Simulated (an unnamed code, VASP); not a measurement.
# Zr (Zirconium) in two plane-wave programs, part 2 of 3

Aim: how closely do two programs agree when they are given the same cell, functional and k mesh? The structure shown comes from an earlier run, which isn't shown and may have moved the atoms alone.

VASP 6.6.1 and the unnamed code.

So far: The structure; the unnamed code: elastic constants, LDA, pair 1.

### 3. VASP: elastic constants, LDA, pair 1

Level of this step: LDA; plane waves and PAW (Zr_sv) (VASP).

The same cell, functional (in two slightly different forms), mesh and smearing now go to VASP, with its own data sets.

Lines of VASP's logs that name or quote its potential files are left out.

INCAR

```
SYSTEM = Zr
PREC = Accurate
ENCUT = 500
EDIFF = 1E-08
NELM = 120
ISMEAR = 0
SIGMA = 0.1
LREAL = .FALSE.
ALGO = Normal
GGA = CA
NBANDS = 18
LASPH = .TRUE.
LORBIT = 11
LWAVE = .FALSE.
LCHARG = .FALSE.
ISIF = 3
IBRION = 6
NFREE = 2
POTIM = 0.015
NSW = 1
GGA_COMPAT = .FALSE.
EFERMI = MIDGAP
```

POSCAR

```
Zr
1.0
    3.1580201601      0.0000000000      0.0000000000
   -1.5790100800      2.7349256843      0.0000000000
    0.0000000000      0.0000000000      7.1100378080
Zr
2
Direct
    0.3333333333      0.6666666667      0.2500000000
    0.6666666667      0.3333333333      0.7500000000
```

KPOINTS

```
Automatic mesh
0
Gamma
1 1 1
0 0 0
```

PAW data sets: Zr_sv (LDA family, release 64).

Command:

```console
> mpirun -np 2 vasp_std
```

Numbers of over 12 decimals in the logs are rounded to 6 here.

The log of the run:

```text
[banner, memory and clock lines left out]
running    2 mpi-ranks, on    1 nodes
 distrk:  each k-point on    2 cores,    1 groups
 distr:  one band on    1 cores,    2 groups

 POSCAR found type information on POSCAR Zr
 POSCAR found :  1 types and       2 ions
 LDA part: xc-table for (Slater(with rela. corr.)+CA(PZ))
 , standard interpolation
 POSCAR, INCAR and KPOINTS ok, starting setup
 FFT: planning ... GRIDC
 FFT: planning ... GRID_SOFT
 FFT: planning ... GRID
 WAVECAR not read
 entering main loop
       N       E                     dE             d eps       ncg     rms          rms(c)
DAV:   1     0.223673350458E+03    0.22367E+03   -0.13402E+04    36   0.125E+03
DAV:   2    -0.380225235775E+01   -0.22748E+03   -0.22495E+03    38   0.368E+02
DAV:   3    -0.233772639279E+02   -0.19575E+02   -0.19343E+02    72   0.730E+01
[... 12 lines left out ...]
DAV:  16    -0.214576621820E+02    0.21435E-06   -0.11080E-07    40   0.252E-03    0.119E-03
DAV:  17    -0.214576621628E+02    0.19185E-07   -0.80660E-09    20   0.770E-04    0.514E-04
DAV:  18    -0.214576621584E+02    0.43710E-08   -0.27974E-09    24   0.553E-04
   1 F= -.21457662E+02 E0= -.21430195E+02  d E =-.549349E-01
[... from here on, the cycles between the ionic steps are left out ...]
   2 F= -.21463323E+02 E0= -.21433391E+02  d E =-.598659E-01
   9 F= -.21475447E+02 E0= -.21445733E+02  d E =-.594287E-01
  10 F= -.21458096E+02 E0= -.21430645E+02  d E =-.549039E-01
  11 F= -.21458096E+02 E0= -.21430659E+02  d E =-.548751E-01
  12 F= -.21458116E+02 E0= -.21430637E+02  d E =-.549585E-01
  13 F= -.21458116E+02 E0= -.21430653E+02  d E =-.549260E-01
  14 F= -.21457705E+02 E0= -.21430231E+02  d E =-.549476E-01
  15 F= -.21457705E+02 E0= -.21430232E+02  d E =-.549465E-01
  16 F= -.21456861E+02 E0= -.21429362E+02  d E =-.549994E-01
 Finite differences progress:
  Degree of freedom:   8/  8
  Displacement:        1/  2
  Total:              15/ 16
 bond charge predicted
       N       E                     dE             d eps       ncg     rms          rms(c)
DAV:   1    -0.214500468365E+02    0.68144E-02   -0.43320E+00    36   0.201E+01    0.477E-01
DAV:   2    -0.214574165948E+02   -0.73698E-02   -0.94713E-02    44   0.277E+00    0.269E-01
DAV:   3    -0.214569434749E+02    0.47312E-03   -0.19427E-03    36   0.401E-01    0.100E-01
[... 4 lines left out ...]
DAV:   8    -0.214568612499E+02    0.32692E-06   -0.16890E-06    52   0.886E-03    0.604E-04
DAV:   9    -0.214568612416E+02    0.83737E-08   -0.10898E-07    40   0.236E-03    0.251E-04
DAV:  10    -0.214568612415E+02    0.39108E-10   -0.89442E-09    28   0.510E-04
  17 F= -.21456861E+02 E0= -.21429362E+02  d E =-.549987E-01
 Finite differences progress:
  Degree of freedom:   8/  8
  Displacement:        2/  2
  Total:              16/ 16
```

OUTCAR, selected parts (step 3):

```text
ion  position               nearest neighbor table
   1  0.333  0.667  0.250-
   2  0.667  0.333  0.750-

  LATTYP: Found a hexagonal cell.
[... 36 lines left out ...]
     13       5.6398      0.09180
     14       5.6398      0.09180
     15       5.7103      0.00733
     16       5.7103      0.00733
     17       8.4412      0.00000
    ...

  Total       -0.0988527     -0.0988527      0.0923700     -0.0000000     -0.0000000      0.0000000
  in kB       -2.5790923     -2.5790923      2.4099576     -0.0000000     -0.0000000      0.0000000
  external PRESSURE =      -0.9160757 kB  Pullay stress =       0.0000000 kB

  energy-cutoff  :      500.00
  volume of cell :       61.41
      direct lattice vectors                 reciprocal lattice vectors
     3.158020160  0.000000000  0.000000000     0.316654090  0.182820324  0.000000000
    -1.579010080  2.734925684  0.000000000     0.000000000  0.365640648  0.000000000
     0.000000000  0.000000000  7.110037808     0.000000000  0.000000000  0.140646228

 POSITION                                       TOTAL-FORCE (eV/Angst)
 -----------------------------------------------------------------------------------
     -0.00000      1.82328      1.76251        -0.000000      0.000000      0.106749
      1.57901      0.91164      5.33253         0.000000     -0.000000     -0.106749
 -----------------------------------------------------------------------------------
    total drift:                               -0.000000      0.000000     -0.000322

  FREE ENERGIE OF THE ION-ELECTRON SYSTEM (eV)
  ---------------------------------------------------
  free  energy   TOTEN  =       -21.4568612415 eV

  energy  without entropy=      -21.4018625528  energy(sigma->0) =      -21.42936190

  SYMMETRIZED ELASTIC MODULI (kBar)
 Direction    XX          YY          ZZ          XY          YZ          ZX
 --------------------------------------------------------------------------------
 XX         -28.7010   4987.6556   -296.7394     -0.0000      0.0000      0.0000
 YY        4987.6556    -28.7010   -296.7394     -0.0000      0.0000      0.0000
 ZZ        -296.7394   -296.7394   2218.5660     -0.0000     -0.0000     -0.0000
 XY          -0.0000     -0.0000     -0.0000  -2508.1783      0.0000      0.0000
 YZ           0.0000      0.0000     -0.0000      0.0000   -102.6403     -0.0000
 ZX           0.0000      0.0000     -0.0000     -0.0000     -0.0000   -102.6267
 --------------------------------------------------------------------------------

 Eigenvectors and eigenvalues of the dynamical matrix
 ----------------------------------------------------

   1 f  =    6.175066 THz    38.799084 2PiTHz  205.978028 cm-1    25.538009 meV
             X         Y         Z           dx          dy          dz
     -0.000000  1.823284  1.777509    -0.000000   -0.000000    0.707107
      1.579010  0.911642  5.332528     0.000000    0.000000   -0.707107

   2 f  =    0.000000 THz     0.000000 2PiTHz    0.000001 cm-1     0.000000 meV
             X         Y         Z           dx          dy          dz
     -0.000000  1.823284  1.777509     0.052106    0.701668    0.070338
      1.579010  0.911642  5.332528     0.052106    0.701668    0.070338

   3 f/i=    0.000000 THz     0.000000 2PiTHz    0.000000 cm-1     0.000000 meV
             X         Y         Z           dx          dy          dz
     -0.000000  1.823284  1.777509     0.705182   -0.051654   -0.007105
      1.579010  0.911642  5.332528     0.705182   -0.051654   -0.007105

   4 f/i=    0.000000 THz     0.000000 2PiTHz    0.000002 cm-1     0.000000 meV
             X         Y         Z           dx          dy          dz
     -0.000000  1.823284  1.777509     0.001912   -0.070671    0.703564
      1.579010  0.911642  5.332528     0.001912   -0.070671    0.703564

   5 f/i=    1.433956 THz     9.009814 2PiTHz   47.831640 cm-1     5.930365 meV
             X         Y         Z           dx          dy          dz
     -0.000000  1.823284  1.777509    -0.448288    0.546844    0.000000
      1.579010  0.911642  5.332528     0.448288   -0.546844    0.000000

   6 f/i=    1.433956 THz     9.009814 2PiTHz   47.831640 cm-1     5.930365 meV
             X         Y         Z           dx          dy          dz
     -0.000000  1.823284  1.777509     0.546844    0.448288    0.000000
      1.579010  0.911642  5.332528    -0.546844   -0.448288    0.000000

 ELASTIC MODULI CONTR FROM IONIC RELAXATION (kBar)
 Direction    XX          YY          ZZ          XY          YZ          ZX
 --------------------------------------------------------------------------------
 XX          -0.0000     -0.0000     -0.0000     -0.0000      0.0000     -0.0000
 YY          -0.0000     -0.0000     -0.0000     -0.0000      0.0000     -0.0000
 ZZ          -0.0000     -0.0000     -0.0000     -0.0000      0.0000     -0.0000
 XY          -0.0000     -0.0000     -0.0000     -0.0000      0.0000     -0.0000
 YZ           0.0000      0.0000      0.0000      0.0000     -0.0000      0.0000
 ZX          -0.0000     -0.0000     -0.0000     -0.0000      0.0000     -0.0000
 --------------------------------------------------------------------------------

 TOTAL ELASTIC MODULI (kBar)
 Direction    XX          YY          ZZ          XY          YZ          ZX
 --------------------------------------------------------------------------------
 XX         -28.7010   4987.6556   -296.7394     -0.0000      0.0000      0.0000
 YY        4987.6556    -28.7010   -296.7394     -0.0000      0.0000     -0.0000
 ZZ        -296.7394   -296.7394   2218.5660     -0.0000     -0.0000     -0.0000
 XY          -0.0000     -0.0000     -0.0000  -2508.1783      0.0000     -0.0000
 YZ           0.0000      0.0000     -0.0000      0.0000   -102.6403     -0.0000
 ZX          -0.0000     -0.0000     -0.0000     -0.0000     -0.0000   -102.6267
 --------------------------------------------------------------------------------

 total charge
# of ion       s       p       d       tot
------------------------------------------
    1        2.473   6.014   0.947   9.434
    2        2.473   6.014   0.947   9.434
--------------------------------------------------
tot          4.946  12.027   1.894  18.867
```

The last energy, forces, stress and levels in OUTCAR belong to the last displaced cell, not to the cell of POSCAR. With imaginary modes the cell is no minimum, so the ionic parts of its dielectric, piezoelectric and elastic tensors have no meaning.

Levels, forces or a CONTCAR printed for this step are those of its last displaced cell, not of the structure at rest.

### 4. Side by side

Known differences besides the potentials themselves: the two LDA forms differ slightly; the cutoff is 420 eV in the unnamed code and 500 eV in VASP; VASP's log shows a relativistic correction to its local exchange, the unnamed code's none; VASP takes each elastic constant from one size of strain, the unnamed code from those that its log lists. Total energies have different zeros and are not compared.

Both answers:

| quantity | unnamed code | VASP | difference |
| --- | --- | --- | --- |
| C11 (GPa) | -177.0 | -2.9 | +6065.78 % |
| C22 (GPa) | -177.0 | -2.9 | +6065.78 % |
| C33 (GPa) | 223.0 | 221.9 | +0.52 % |
| C12 (GPa) | 1815.8 | 498.8 | +264.06 % |
| C13 (GPa) | -30.9 | -29.7 | +4.20 % |
| C23 (GPa) | -30.9 | -29.7 | +4.20 % |
| C44 (GPa) | -10.3 | -10.3 | +0.19 % |
| C55 (GPa) | -10.3 | -10.3 | +0.19 % |
| C66 (GPa) | -996.4 | -250.8 | +297.25 % |

### 5. The unnamed code: elastic constants, LDA, pair 2

Elastic constants are differences of stresses under small strains, so they test the stress and the mesh. The cell compared in this pair holds 38.24 Å³, against 61.41 Å³ for the pair before.

The structure shown comes from an earlier run, which isn't shown and may have moved the atoms alone.

input.yaml

```yaml
crystal:
  lattice:
    - [2.5810602313, 0.0, 0.0]
    - [-1.2905301157, 2.235263729, 0.0]
    - [0.0, 0.0, 6.6275997437]
  atoms:
    - { symbol: Zr, position: [0.3333333333, 0.6666666667, 0.25] }
    - { symbol: Zr, position: [0.6666666667, 0.3333333333, 0.75] }
kpoints:
  mp_grid: { grid: [2, 2, 2] }
hamiltonian:
  xc: lda
scf:
  occupations: { method: gaussian, width: 0.1 }
output:
  forces: true
  stress: true
  eigenvalues: true
elastic:
  mode: relaxed_ion
  stencil: two_point
```

Command:

```console
> dft run input.yaml --threads 4 --pin off --max-ram 8192MiB --backend cpu --events-out ev --progress --plain --runs-dir out
```

The log of the run:

```text
[...]
Crystal: 2 atoms, lattice volume = 38.237 Å³
Basis set: ecut = 420 eV, 749 PW (Γ)
Bands: 16, of which v1, the nominal top of the filled ones, is band 12 counted from 1 (11 counted from 0)
Symmetry: 24 space group operations
[...]
k-points: 4 of 8
[...]
2.000e-3       0.2659       -8160.7517771       5     900    778   relax 0 steps, max|allowed force component| 4.34e-18 eV/Å
[...]
δ    σ_23 (GPa)             F (eV)   n_scf  n_hpsi   n_pw
    -2.000e-3      -0.0261       -8160.7518333       2     896    778   relax 1 steps, max|allowed force component| 4.66e-5 eV/Å
     2.000e-3       0.0261       -8160.7518333       2     896    778   relax 1 steps, max|allowed force component| 4.65e-5 eV/Å
[key lines of the parts left out:]
SCF converged after 8 iterations
Free energy (F): -8160.751836 eV
Fermi energy:    17.002873 eV
P = ⅓ Tr σ = 0.0017 GPa (0.017 kbar)
```

The job ended after 2.4 s (4 threads of AMD EPYC 7R43 (Zen 3), shared host; peak memory 0.33 GiB).

### 6. VASP: elastic constants, LDA, pair 2

The same cell, functional (in two slightly different forms), mesh and smearing now go to VASP, with its own data sets.

INCAR: that of step 3 with these lines changed.

```diff
@@ -22 +22,2 @@
 EFERMI = MIDGAP
+KPAR = 2
```

POSCAR

```
Zr
1.0
    2.5810602313      0.0000000000      0.0000000000
   -1.2905301157      2.2352637290      0.0000000000
    0.0000000000      0.0000000000      6.6275997437
Zr
2
Direct
    0.3333333333      0.6666666667      0.2500000000
    0.6666666667      0.3333333333      0.7500000000
```

KPOINTS

```
Automatic mesh
0
Gamma
2 2 2
0 0 0
```

Command:

```console
> mpirun -np 2 vasp_std
```

The log of the run:

```text
[banner, memory and clock lines left out]
running    2 mpi-ranks, on    1 nodes
[...]
LDA part: xc-table for (Slater(with rela. corr.)+CA(PZ))
 , standard interpolation
 POSCAR, INCAR and KPOINTS ok, starting setup
[...]
entering main loop
       N       E                     dE             d eps       ncg     rms          rms(c)
DAV:   1     0.219555898293E+03    0.21956E+03   -0.13568E+04   144   0.132E+03
DAV:   2    -0.753455280466E+01   -0.22709E+03   -0.22436E+03   160   0.395E+02
DAV:   3    -0.244309563135E+02   -0.16896E+02   -0.16082E+02   254   0.703E+01
DAV:   4    -0.249494607718E+02   -0.51850E+00   -0.51837E+00   166   0.133E+01
[...]
DAV:  11    -0.243901979804E+02    0.47937E-06   -0.71499E-06   170   0.189E-02    0.597E-03
DAV:  12    -0.243901978705E+02    0.10988E-06   -0.35649E-07   180   0.419E-03    0.223E-03
DAV:  13    -0.243901978711E+02   -0.61436E-09   -0.40474E-08   146   0.188E-03
   1 F= -.24390198E+02 E0= -.24390198E+02  d E =-.123648E-43
[... from here on, the cycles between the ionic steps are left out ...]
   2 F= -.24376411E+02 E0= -.24376411E+02  d E =-.162527E-40
   3 F= -.24369892E+02 E0= -.24369892E+02  d E =-.382670E-40
   9 F= -.24382895E+02 E0= -.24382895E+02  d E =-.681339E-40
  10 F= -.24389883E+02 E0= -.24389883E+02  d E =-.114311E-43
  11 F= -.24389883E+02 E0= -.24389883E+02  d E =-.114276E-43
  12 F= -.24389866E+02 E0= -.24389866E+02  d E =-.985995E-44
  13 F= -.24389866E+02 E0= -.24389866E+02  d E =-.985756E-44
  14 F= -.24390084E+02 E0= -.24390084E+02  d E =-.319584E-43
  15 F= -.24390084E+02 E0= -.24390084E+02  d E =-.319582E-43
  16 F= -.24390025E+02 E0= -.24390025E+02  d E =-.125328E-43
  17 F= -.24390025E+02 E0= -.24390025E+02  d E =-.125329E-43
 Finite differences progress:
  Degree of freedom:   8/  8
  Displacement:        2/  2
  Total:              16/ 16
```

Parts of OUTCAR (step 6):

```text
  Total        0.1697887      0.1697887      0.0223987     -0.0000000      0.0000000      0.0000000
  in kB        7.1143636      7.1143636      0.9385354     -0.0000000      0.0000000      0.0000000
  external PRESSURE =       5.0557542 kB  Pullay stress =       0.0000000 kB

 POSITION                                       TOTAL-FORCE (eV/Angst)
 -----------------------------------------------------------------------------------
     -0.00000      1.49018      1.64190        -0.000000      0.000000      0.023118
      1.29053      0.74509      4.97070         0.000000     -0.000000     -0.023118
 -----------------------------------------------------------------------------------
    total drift:                               -0.000000      0.000000      0.000174

  FREE ENERGIE OF THE ION-ELECTRON SYSTEM (eV)
  ---------------------------------------------------
  free  energy   TOTEN  =       -24.3900250644 eV

  energy  without entropy=      -24.3900250644  energy(sigma->0) =      -24.39002506

[... 3 further parts left out ...]
[key lines of the parts left out:]
E-fermi :  10.9495
```

Levels, forces or a CONTCAR printed for this step are those of its last displaced cell, not of the structure at rest.

### 7. Side by side

The two programs side by side:

| quantity | unnamed code | VASP | difference |
| --- | --- | --- | --- |
| C11 (GPa) | 626.9 | 631.2 | -0.67 % |
| C22 (GPa) | 626.9 | 631.2 | -0.67 % |
| C33 (GPa) | 136.7 | 136.7 | -0.01 % |
| C12 (GPa) | 90.8 | 92.9 | -2.19 % |
| C13 (GPa) | 35.0 | 34.4 | +1.83 % |
| C23 (GPa) | 35.0 | 34.4 | +1.83 % |
| C44 (GPa) | 13.0 | 12.2 | +7.28 % |
| C55 (GPa) | 13.0 | 12.2 | +7.28 % |
| C66 (GPa) | 268.1 | 269.2 | -0.41 % |

### Going back: too coarse a k mesh for elastic constants

The elastic constants of VASP's elastic run in step 3 come from the Γ point alone. They are small differences of stresses, which magnify any error of sampling. VASP doesn't warn of that. The tensor has a negative eigenvalue, which would make the crystal mechanically unstable.

Below, "first run" is VASP's elastic run in step 3. The reruns have denser meshes. The cell needs mending first: a single point on an 18×18×8 mesh shows a stress of up to 20.1 GPa on it. It is relaxed there (ISIF = 3; 4 ranks, 2 runs), which takes its volume from 30.70 to 21.81 Å³ an atom, and the series runs on that cell. The relaxation frees the cell's shape and the atoms too, within their symmetry. So the new constants are those of the relaxed structure (space group No. 194), which lies 0.828 eV an atom below the first run's on that mesh, and needn't be the material's lowest. Changes from the first run's INCAR to the rerun's:

```diff
+KPAR = 2
```

The rerun's KPOINTS:

```
Automatic mesh
0
Gamma
24 24 14
0 0 0
```

KPAR sets how the ranks divide the work, and VASP may round the number of bands up to suit it. The runs side by side:

| run | k mesh | volume (Å³/atom) | C11 (GPa) | C13 (GPa) | C44 (GPa) | C66 (GPa) |
| --- | --- | --- | --- | --- | --- | --- |
| first run | 1×1×1 | 30.70 | -2.9 | -29.7 | -10.3 | -250.8 |
| the same again | 1×1×1 | 30.70 | -2.9 | -29.7 | -10.3 | -250.8 |
| test | 12×12×8 | 21.81 | 135.1 | 83.2 | 15.5 | 29.4 |
| test | 16×16×10 | 21.81 | 140.4 | 80.5 | 17.9 | 32.8 |
| test | 20×20×12 | 21.81 | 137.2 | 80.4 | 17.1 | 28.9 |
| rerun | 24×24×14 | 21.81 | 139.3 | 80.7 | 17.3 | 31.3 |

The last three rows agree within 3.9 GPa, so the tabulated values have converged to about that. The first run was on 2 MPI ranks of AMD EPYC 9B45 (Zen 5), shared host. The later ones used another build of VASP 6.6.1, on AMD EPYC (Zen 3 and Zen 4) in virtual machines on shared hosts.

C11 goes from -2.9 to 139.3 GPa, C13 goes from -29.7 to 80.7 GPa, C44 goes from -10.3 to 17.3 GPa and C66 goes from -250.8 to 31.3 GPa. The rerun's tensor is that of a stable crystal, so the instability came from the set-up. The first constants, modes and cell are no properties of Zr. The unnamed code's run of that pair had the same setting and wasn't repeated, so the pair only shows how the two programs differ on such a set-up. The constants that this study has on 2×2×2 and 9×9×4 are from a coarser mesh than the series needed too, and shouldn't be taken as converged.

### Going back: too coarse a k mesh for elastic constants

The elastic constants of VASP's elastic run in step 6 come from a 2×2×2 mesh. They are small differences of stresses, which magnify any error of sampling. VASP doesn't warn of that.

Below, "first run" is VASP's elastic run in step 6. The reruns have denser meshes. The cell needs mending first: a single point on a 22×22×8 mesh shows a stress of up to 50.7 GPa on it. It is relaxed there (ISIF = 3; 4 ranks, 3 runs), which takes its volume from 19.12 to 21.81 Å³ an atom, and the series runs on that cell. The relaxation frees the cell's shape and the atoms too, within their symmetry. So the new constants are those of the relaxed structure (space group No. 194), which lies 0.982 eV an atom below the first run's on that mesh, and needn't be the material's lowest.

The runs side by side:

| run | k mesh | volume (Å³/atom) | C11 (GPa) | C33 (GPa) | C13 (GPa) | C66 (GPa) |
| --- | --- | --- | --- | --- | --- | --- |
| first run | 2×2×2 | 19.12 | 631.2 | 136.7 | 34.4 | 269.2 |
| the same again | 2×2×2 | 19.12 | 631.2 | 136.7 | 34.4 | 269.2 |
| test | 12×12×8 | 21.81 | 134.9 | 161.8 | 83.3 | 29.3 |
| test | 16×16×10 | 21.81 | 140.4 | 177.2 | 80.5 | 32.8 |
| test | 20×20×12 | 21.81 | 137.2 | 175.5 | 80.5 | 28.9 |
| rerun | 24×24×14 | 21.81 | 139.3 | 176.6 | 80.8 | 31.3 |

The last three rows agree within 3.9 GPa, so the tabulated values have converged to about that. The first run was on 2 MPI ranks of AMD EPYC 9B45 (Zen 5), shared host. The later ones used another build of VASP 6.6.1, on AMD EPYC (Zen 3, Zen 4 and Zen 5) in virtual machines on shared hosts.

C11 goes from 631.2 to 139.3 GPa, C33 goes from 136.7 to 176.6 GPa (+29.2 %), C13 goes from 34.4 to 80.8 GPa and C66 goes from 269.2 to 31.3 GPa. The first constants, modes and cell are no properties of Zr. The unnamed code's run of that pair had the same setting and wasn't repeated, so the pair only shows how the two programs differ on such a set-up. The constants that this study has on 1×1×1 and 9×9×4 are from a coarser mesh than the series needed too, and shouldn't be taken as converged.

(Part 2 of 3 ends here.)

[Lines on the potential files, build, host, timing and source positions are cut from VASP's logs without a mark.]

[Logs are printed without paths, hosts, clocks, repeated set-up lines and the standing remarks that a program may print on its own settings, such as how far it seeks lower states.]

[Hosts, paths, dates, database ids (printed as entryN), source tags and the programs' standing remarks are cut or masked in the printed files.]

[VASP runs that did not converge can be left out without a line of their own.]
